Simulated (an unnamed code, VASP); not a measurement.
**SiC (Moissanite 3C): VASP beside the unnamed code**

One calculation is typed for both programs; each brings its own data sets. How far apart do they land? The cell is taken from a series of runs on this material, whose earlier steps may have relaxed, scaled, displaced or heated it; both programs get it as it stands.

Main program and level: unnamed code; plane waves, with VASP 6.6.1 beside it; G0W0 gap at PBE0 form with 60 % exact exchange.

### 1. The starting structure

Symmetry: F-43m, No. 216, cubic system. Conventional cell: a = 4.358 Å, b = 4.358 Å, c = 4.358 Å, α = 90.00°, β = 90.00°, γ = 90.00°. Nearest to Si lie 4 C at 1.89 Å. Nearest to C lie 4 Si at 1.89 Å. Farther neighbours are not listed.

As a file:

```cif
data_structure
_symmetry_space_group_name_H-M 'P 1'
_symmetry_Int_Tables_number 1
_cell_length_a 3.0816
_cell_length_b 3.0816
_cell_length_c 3.0816
_cell_angle_alpha 60.000
_cell_angle_beta 60.000
_cell_angle_gamma 60.000
_cell_volume 20.69
loop_
_atom_site_label
_atom_site_type_symbol
_atom_site_fract_x
_atom_site_fract_y
_atom_site_fract_z
_atom_site_occupancy
Si1 Si 0.00000 0.00000 0.00000 1
C2 C 0.25000 0.25000 0.25000 1
```

### 2. VASP: G0W0 gap, PBE0 form with 60 % exact exchange

Quasiparticle shifts depend on high empty states and on the cores, so they are the hardest test of two PAW sets.

Lines of VASP's logs that name or quote its potential files are left out.

The run reads the wave functions of an earlier VASP run, which isn't shown here.

INCAR reads:

```
SYSTEM = SiC
PREC = Accurate
ENCUT = 440
ISMEAR = 0
SIGMA = 0.01
LREAL = .FALSE.
LHFCALC = .TRUE.
AEXX = 0.25
GGA = PE
LASPH = .TRUE.
NBANDS = 96
PRECFOCK = Fast
ALGO = EVGW0
NELMGW = 1
ENCUTGW = 150
NOMEGA = 64
NBANDSGW = 16
LWAVE = .FALSE.
LCHARG = .FALSE.
```

POSCAR reads:

```
SiC
1.0
    0.0000000000      2.1790000000      2.1790000000
    2.1790000000      0.0000000000      2.1790000000
    2.1790000000      2.1790000000      0.0000000000
Si C
1 1
Direct
    0.0000000000      0.0000000000      0.0000000000
    0.2500000000      0.2500000000      0.2500000000
```

KPOINTS reads:

```
Automatic mesh
0
Gamma
8 8 8
0 0 0
```

Potentials, in the order of the species: Si_GW and C_GW (PBE family, release 64).

Command:

```
> mpirun -np 8 vasp_std
```

Numbers of over 12 decimals in the logs are rounded to 6 here.

What it wrote:

```text
[banner, memory and clock lines left out]
running    8 mpi-ranks, on    1 nodes
 distrk:  each k-point on    8 cores,    1 groups
 distr:  one band on    1 cores,    8 groups

 POSCAR found type information on POSCAR SiC
 POSCAR found :  2 types and       2 ions
|                                                                             |
|           W    W    AA    RRRRR   N    N  II  N    N   GGGG   !!!           |
|           W    W   A  A   R    R  NN   N  II  NN   N  G    G  !!!           |
|           W    W  A    A  R    R  N N  N  II  N N  N  G       !!!           |
|           W WW W  AAAAAA  RRRRR   N  N N  II  N  N N  G  GGG   !            |
|           WW  WW  A    A  R   R   N   NN  II  N   NN  G    G                |
|           W    W  A    A  R    R  N    N  II  N    N   GGGG   !!!           |
|                                                                             |
|     For optimal performance we recommend to set                             |
|       NCORE = 2 up to number-of-cores-per-socket                            |
|     NCORE specifies how many cores store one orbital (NPAR=cpu/NCORE).      |
|     This setting can greatly improve the performance of VASP for DFT.       |
|     The default, NCORE=1 might be grossly inefficient on modern             |
|     multi-core architectures or massively parallel machines. Do your [...]  |
|     Unfortunately you need to use the default for GW and RPA                |
|     calculations (for HF NCORE is supported but not extensively tested      |
|     yet).                                                                   |
|                                                                             |

|                                                                             |
|           W    W    AA    RRRRR   N    N  II  N    N   GGGG   !!!           |
|           W    W   A  A   R    R  NN   N  II  NN   N  G    G  !!!           |
|           W    W  A    A  R    R  N N  N  II  N N  N  G       !!!           |
|           W WW W  AAAAAA  RRRRR   N  N N  II  N  N N  G  GGG   !            |
|           WW  WW  A    A  R   R   N   NN  II  N   NN  G    G                |
|           W    W  A    A  R    R  N    N  II  N    N   GGGG   !!!           |
|                                                                             |
|     The default for ENCUTGWSOFT is different in this version of VASP.       |
|     please manually set ENCUTGWSOFT =150 in the INCAR file.                 |
|                                                                             |

 LDA part: xc-table for (Slater+PW92), standard interpolation
 found WAVECAR, reading the header
 POSCAR, INCAR and KPOINTS ok, starting setup
 FFT: planning ... GRIDC
 FFT: planning ... GRID_SOFT
 FFT: planning ... GRID
 reading WAVECAR
 the WAVECAR file was read successfully
 initial charge from wavefunction

 The Fermi energy was updated, please check that it is located mid-gap
 values below the HOMO (VB) or above the LUMO (CB) will cause erroneous energies
 E-fermi :   8.2547

 calculate exact exchange contribution
 the WAVEDER file was read successfully
energies w=
    0.000    0.000    0.645    0.000    1.288    0.000    1.928    0.000
    2.564    0.000    3.195    0.000    3.819    0.000    4.436    0.000
    5.045    0.000    5.646    0.000    6.239    0.000    6.824    0.000
    7.400    0.000    7.969    0.000    8.531    0.000    9.086    0.000
    9.635    0.000   10.180    0.000   10.720    0.000   11.257    0.000
   11.793    0.000   12.327    0.000   12.862    0.000   13.398    0.000
   13.937    0.000   14.481    0.000   15.030    0.000   15.586    0.000
   16.152    0.000   16.729    0.000   17.318    0.000   17.923    0.000
   18.545    0.000   19.187    0.000   19.852    0.000   20.544    0.000
   21.266    0.000   22.022    0.000   22.818    0.000   23.657    0.000
   24.549    0.000   25.499    0.000   26.516    0.000   27.610    0.000
   28.795    0.000   30.084    0.000   31.496    0.000   33.051    0.000
   34.778    0.000   36.710    0.000   38.889    0.000   41.369    0.000
   44.222    0.000   47.541    0.000   51.455    0.000   56.142    0.000
   61.854    0.000   68.972    0.000   78.079    0.000   90.136    0.000
  106.830    0.000  131.432    0.000  171.219    0.000  246.320    0.000
 responsefunction array rank=      96
 LDA part: xc-table for (Slater+PW92), standard interpolation

 allocating   8 responsefunctions rank=    96
 shmem allocating  64 responsefunctions rank=    96
 response function shared by NCSHMEM nodes    1
 Doing            8  frequencies on each core in blocks of           64
NQ=   1    0.0000    0.0000    0.0000,
|.........|.........|.........|.........|.........|.........|.........|.........
 performed        465000 updates of chi_q(r,r)
 total number of BLAS operations         15.75 Gflops
NQ=   2    0.1250    0.0000    0.0000,
|.........|.........|.........|.........|.........|.........|.........|.........
 performed       1357000 updates of chi_q(r,r)
 total number of BLAS operations         64.96 Gflops
NQ=   3    0.2500    0.0000    0.0000,
|.........|.........|.........|.........|.........|.........|.........|.........
 performed       2249000 updates of chi_q(r,r)
 total number of BLAS operations        114.17 Gflops
NQ=   4    0.3750    0.0000    0.0000,
|.........|.........|.........|.........|.........|.........|.........|.........
 performed       3141000 updates of chi_q(r,r)
 total number of BLAS operations        170.75 Gflops
NQ=   5    0.5000    0.0000    0.0000,
|.........|.........|.........|.........|.........|.........|.........|.........
 performed       3861000 updates of chi_q(r,r)
 total number of BLAS operations        217.47 Gflops
NQ=   6    0.1250    0.1250    0.0000,
|.........|.........|.........|.........|.........|.........|.........|.........
 performed       4729000 updates of chi_q(r,r)
 total number of BLAS operations        263.05 Gflops
NQ=   7    0.2500    0.1250    0.0000,
|.........|.........|.........|.........|.........|.........|.........|.........
 performed       6248000 updates of chi_q(r,r)
 total number of BLAS operations        348.82 Gflops
NQ=   8    0.3750    0.1250    0.0000,
|.........|.........|.........|.........|.........|.........|.........|.........
 performed       7767000 updates of chi_q(r,r)
 total number of BLAS operations        436.66 Gflops
NQ=   9    0.5000    0.1250    0.0000,
|.........|.........|.........|.........|.........|.........|.........|.........
 performed       9286000 updates of chi_q(r,r)
 total number of BLAS operations        524.49 Gflops
NQ=  10   -0.3750    0.1250    0.0000,
|.........|.........|.........|.........|.........|.........|.........|.........
 performed      10805000 updates of chi_q(r,r)
 total number of BLAS operations        610.27 Gflops
NQ=  11   -0.2500    0.1250    0.0000,
|.........|.........|.........|.........|.........|.........|.........|.........
 performed      12324000 updates of chi_q(r,r)
 total number of BLAS operations        694.02 Gflops
NQ=  12   -0.1250    0.1250    0.0000,
|.........|.........|.........|.........|.........|.........|.........|.........
 performed      13548000 updates of chi_q(r,r)
 total number of BLAS operations        758.30 Gflops
NQ=  13    0.2500    0.2500    0.0000,
|.........|.........|.........|.........|.........|.........|.........|.........
 performed      14416000 updates of chi_q(r,r)
 total number of BLAS operations        807.32 Gflops
NQ=  14    0.3750    0.2500    0.0000,
|.........|.........|.........|.........|.........|.........|.........|.........
 performed      15935000 updates of chi_q(r,r)
 total number of BLAS operations        897.23 Gflops
NQ=  15    0.5000    0.2500    0.0000,
|.........|.........|.........|.........|.........|.........|.........|.........
 performed      17454000 updates of chi_q(r,r)
 total number of BLAS operations        993.53 Gflops
NQ=  16   -0.3750    0.2500    0.0000,
|.........|.........|.........|.........|.........|.........|.........|.........
 performed      18973000 updates of chi_q(r,r)
 total number of BLAS operations       1087.67 Gflops
NQ=  17   -0.2500    0.2500    0.0000,
|.........|.........|.........|.........|.........|.........|.........|.........
 performed      20197000 updates of chi_q(r,r)
 total number of BLAS operations       1165.28 Gflops
NQ=  18    0.3750    0.3750    0.0000,
|.........|.........|.........|.........|.........|.........|.........|.........
 performed      21065000 updates of chi_q(r,r)
 total number of BLAS operations       1219.07 Gflops
NQ=  19    0.5000    0.3750    0.0000,
|.........|.........|.........|.........|.........|.........|.........|.........
 performed      22584000 updates of chi_q(r,r)
 total number of BLAS operations       1313.22 Gflops
NQ=  20   -0.3750    0.3750    0.0000,
|.........|.........|.........|.........|.........|.........|.........|.........
 performed      23808000 updates of chi_q(r,r)
 total number of BLAS operations       1387.38 Gflops
NQ=  21    0.5000    0.5000    0.0000,
|.........|.........|.........|.........|.........|.........|.........|.........
 performed      24445000 updates of chi_q(r,r)
 total number of BLAS operations       1430.57 Gflops
NQ=  22    0.3750    0.2500    0.1250,
|.........|.........|.........|.........|.........|.........|.........|.........
 performed      26136000 updates of chi_q(r,r)
 total number of BLAS operations       1528.35 Gflops
NQ=  23    0.5000    0.2500    0.1250,
|.........|.........|.........|.........|.........|.........|.........|.........
 performed      28085000 updates of chi_q(r,r)
 total number of BLAS operations       1643.71 Gflops
NQ=  24   -0.3750    0.2500    0.1250,
|.........|.........|.........|.........|.........|.........|.........|.........
 performed      29666000 updates of chi_q(r,r)
 total number of BLAS operations       1746.16 Gflops
NQ=  25    0.5000    0.3750    0.1250,
|.........|.........|.........|.........|.........|.........|.........|.........
 performed      31357000 updates of chi_q(r,r)
 total number of BLAS operations       1843.94 Gflops
NQ=  26   -0.3750    0.3750    0.1250,
|.........|.........|.........|.........|.........|.........|.........|.........
 performed      33306000 updates of chi_q(r,r)
 total number of BLAS operations       1975.96 Gflops
NQ=  27   -0.2500    0.3750    0.1250,
|.........|.........|.........|.........|.........|.........|.........|.........
 performed      34887000 updates of chi_q(r,r)
 total number of BLAS operations       2078.41 Gflops
NQ=  28   -0.3750    0.5000    0.1250,
|.........|.........|.........|.........|.........|.........|.........|.........
 performed      36114000 updates of chi_q(r,r)
 total number of BLAS operations       2154.47 Gflops
NQ=  29   -0.2500    0.5000    0.2500,
|.........|.........|.........|.........|.........|.........|.........|.........
 performed      36970000 updates of chi_q(r,r)
 total number of BLAS operations       2202.80 Gflops
 resolving degeneracies of screened two electron integrals

 calculate QP shifts <psi_nk| G(iteration)W_0 |psi_nk>: iteration 1
 entering main loop
```

Parts of OUTCAR (step 2):

```text
ion  position               nearest neighbor table
   1  0.000  0.000  0.000-   2 1.89   2 1.89   2 1.89   2 1.89
   2  0.250  0.250  0.250-   1 1.89   1 1.89   1 1.89   1 1.89

  LATTYP: Found a face centered cubic cell.
 ALAT       =     4.3580000000

 Subroutine GETGRP returns: Found 24 space group operations
 (whereof 24 operations were pure point group operations)

The static configuration has the point symmetry T_d .

 Found     29 irreducible k-points:

   k-points           NKPTS =     29   k-points in BZ     NKDIM =    512   number of bands    NBANDS=     96

   dimension x,y,z NGX =    24 NGY =   24 NGZ =   24
   dimension x,y,z NGXF=    48 NGYF=   48 NGZF=   48

   ENCUT  =  440.0 eV  32.34 Ry    5.69 a.u.   5.27  5.27  5.27*2*pi/ulx,y,z

   NELECT =       8.0000    total number of electrons

  energy-cutoff  :      440.00
  volume of cell :       20.69
      direct lattice vectors                 reciprocal lattice vectors
     0.000000000  2.179000000  2.179000000    -0.229463056  0.229463056  0.229463056
     2.179000000  0.000000000  2.179000000     0.229463056 -0.229463056  0.229463056
     2.179000000  2.179000000  0.000000000     0.229463056  0.229463056 -0.229463056

 k-points in reciprocal lattice and weights: Automatic mesh
   0.00000000  0.00000000  0.00000000       0.002
   0.12500000  0.00000000  0.00000000       0.016
   0.25000000  0.00000000  0.00000000       0.016
   0.37500000  0.00000000  0.00000000       0.016
   0.50000000  0.00000000  0.00000000       0.008
   0.12500000  0.12500000  0.00000000       0.012
   0.25000000  0.12500000  0.00000000       0.047
   0.37500000  0.12500000  0.00000000       0.047
   0.50000000  0.12500000  0.00000000       0.047
[...]
-0.37500000  0.50000000  0.12500000       0.023
  -0.25000000  0.50000000  0.25000000       0.012

 E-fermi :   8.2547

 QP shifts <psi_nk| G(iteration)W_0 |psi_nk>: iteration 1
 for sc-GW calculations column KS-energies equals QP-energies in previous step
 and V_xc(KS)=  KS-energies - (<T + V_ion + V_H > + <T+V_H+V_ion>^1  + <V_x>^1)
 k-point   1 :       0.0000    0.0000    0.0000
  band No.  KS-energies  QP-energies   sigma(KS)   V_xc(KS)     V^pw_x(r,r')   Z            occupation Imag(sigma)
      1     -10.2591      -9.6829     -14.6342     -15.3977     -21.7347       0.7547       2.0000       1.1720
      2       6.7779       6.8535     -15.6726     -15.7649     -17.4545       0.8198       2.0000       0.0428
      3       6.7779       6.8535     -15.6726     -15.7649     -17.4545       0.8198       2.0000       0.0428
      4       6.7779       6.8535     -15.6726     -15.7649     -17.4545       0.8198       2.0000       0.0428
      5      15.0467      14.9265     -12.1252     -11.9771      -7.2199       0.8121       0.0000      -0.0752
      6      16.1085      16.0400     -10.5415     -10.4584      -5.7331       0.8236       0.0000      -0.0733
      7      16.1085      16.0400     -10.5415     -10.4584      -5.7331       0.8236       0.0000      -0.0733
      8      16.1085      16.0400     -10.5415     -10.4584      -5.7331       0.8236       0.0000      -0.0733
    ...

 k-point   2 :       0.1250    0.0000    0.0000
  band No.  KS-energies  QP-energies   sigma(KS)   V_xc(KS)     V^pw_x(r,r')   Z            occupation Imag(sigma)
      1      -9.9283      -9.3541     -14.6549     -15.4139     -21.6763       0.7565       2.0000       1.1287
      2       5.1511       5.2065     -15.2295     -15.2978     -17.3380       0.8127       2.0000       0.0480
      3       6.5570       6.6282     -15.5955     -15.6824     -17.4163       0.8186       2.0000       0.0431
      4       6.5570       6.6282     -15.5955     -15.6824     -17.4163       0.8186       2.0000       0.0431
      5      15.2583      15.1474     -11.4077     -11.2722      -6.5866       0.8184       0.0000      -0.0734
      6      16.4974      16.4239     -10.6129     -10.5234      -5.6957       0.8207       0.0000      -0.0774
      7      16.4974      16.4239     -10.6129     -10.5234      -5.6957       0.8207       0.0000      -0.0774
      8      16.7299      16.6616     -11.6001     -11.5159      -6.5568       0.8110       0.0000      -0.0822
    ...

 k-point   3 :       0.2500    0.0000    0.0000
  band No.  KS-energies  QP-energies   sigma(KS)   V_xc(KS)     V^pw_x(r,r')   Z            occupation Imag(sigma)
      1      -8.9610      -8.3919     -14.7336     -15.4839     -21.5313       0.7585       2.0000       1.0043
      2       2.0348       2.1107     -14.7240     -14.8200     -17.6884       0.7904       2.0000       0.0780
      3       6.1105       6.1728     -15.4883     -15.5646     -17.4051       0.8166       2.0000       0.0441
      4       6.1105       6.1728     -15.4883     -15.5646     -17.4051       0.8166       2.0000       0.0441
      5      14.7252      14.6278     -11.1569     -11.0388      -6.4959       0.8244       0.0000      -0.0678
      6      16.7635      16.6739     -10.4894     -10.3799      -5.4940       0.8192       0.0000      -0.0816
      7      16.7635      16.6739     -10.4894     -10.3799      -5.4940       0.8192       0.0000      -0.0816
      8      18.4189      18.2933     -11.8532     -11.6951      -6.2430       0.7940       0.0000      -0.1189
    ...

 k-point   4 :       0.3750    0.0000    0.0000
  band No.  KS-energies  QP-energies   sigma(KS)   V_xc(KS)     V^pw_x(r,r')   Z            occupation Imag(sigma)
      1      -7.4950      -6.9497     -14.9899     -15.7114     -21.4563       0.7558       2.0000       0.8178
      2      -0.9910      -0.8272     -14.2069     -14.4203     -18.0741       0.7674       2.0000       0.1632
      3       5.7474       5.8030     -15.4418     -15.5099     -17.4471       0.8159       2.0000       0.0449
      4       5.7474       5.8030     -15.4418     -15.5099     -17.4471       0.8159       2.0000       0.0449
      5      14.2872      14.1966     -11.2326     -11.1230      -6.6614       0.8268       0.0000      -0.0648
      6      16.2810      16.1815     -10.2217     -10.1010      -5.3500       0.8243       0.0000      -0.0778
      7      16.2810      16.1815     -10.2217     -10.1010      -5.3500       0.8243       0.0000      -0.0778
      8      19.0960      18.8606     -10.9836     -10.6850      -5.1129       0.7881       0.0000      -0.1464
    ...

[... 4 further parts left out ...]
```

### Correction: the share of exact exchange, and the frequency grid

The two programs did not start from the same functional. The comparison was meant to have 60 % exact exchange, as the headings say and as the unnamed code was given, but the INCAR of VASP's run of step 2 has AEXX = 0.25. That is a valid input, so VASP had no reason to object, and the first comparison says nothing about the programs. The ground state, the empty bands and the GW step all have to be run again with the right share.

The frequency grid is coarse too. NOMEGA = 64 has to cover frequencies up to 246 eV, and near 10 eV its points are 0.54 eV apart. A coarse grid also brings a wide broadening, because the default CSHIFT goes as OMEGAMAX/NOMEGA, and that shifts the quasiparticle levels.

The rerun takes more frequencies, sets the end of the grid's dense part (OMEGAMAX), and fixes CSHIFT so that grid and broadening can be tested one at a time. After a fresh ground state and empty bands, the GW step runs with these changes:

```diff
-AEXX = 0.25
+AEXX = 0.6
-NOMEGA = 64
+NOMEGA = 384
+MAXMEM = 1400
+OMEGAMAX = 30
+CSHIFT = 0.2
```

MAXMEM only caps each rank's memory. One finer run alone wouldn't show convergence, so it is part of a series:

| run | NOMEGA | OMEGAMAX (eV) | CSHIFT (eV) | spacing near 10 eV (eV) | gap (eV) |
| --- | --- | --- | --- | --- | --- |
| first run | 64 | default | default | 0.54 | 2.726 |
| with AEXX mended | 64 | default | default | 0.62 | 3.440 |
| test | 192 | 30 | 0.4 | 0.30 | 3.439 |
| test | 192 | 30 | 0.2 | 0.30 | 3.430 |
| rerun | 384 | 30 | 0.2 | 0.15 | 3.430 |

Doubling the grid from 192 to 384 points moves the gap by under 1 meV. Halving the broadening from 0.4 to 0.2 eV moves it by 9 meV. So the frequency integration is now good to about 0.02 eV. The first run was on 8 MPI ranks of Intel Xeon 6975P-C (Granite Rapids), shared host. The new runs used another build of VASP 6.6.1, on 8 MPI ranks of AMD EPYC (Zen 4) in a virtual machine, shared host.

The quasiparticle gap on this mesh is 3.43 eV, not 2.73 eV: the first set-up put it 0.70 eV (21 %) too low. The smallest direct gap goes from 6.29 to 7.13 eV. The reruns keep the bands, response cutoff and k mesh of the first, so they say nothing about convergence in those.

(Part 1 of 2 ends here.)

[Lines on the potential files, build, host, timing and source positions are cut from VASP's logs without a mark.]

[Logs are printed without paths, hosts, clocks, repeated set-up lines and the standing remarks that a program may print on its own settings, such as how far it seeks lower states.]

[Hosts, paths, dates, database ids (printed as entryN), source tags and the programs' standing remarks are cut or masked in the printed files.]
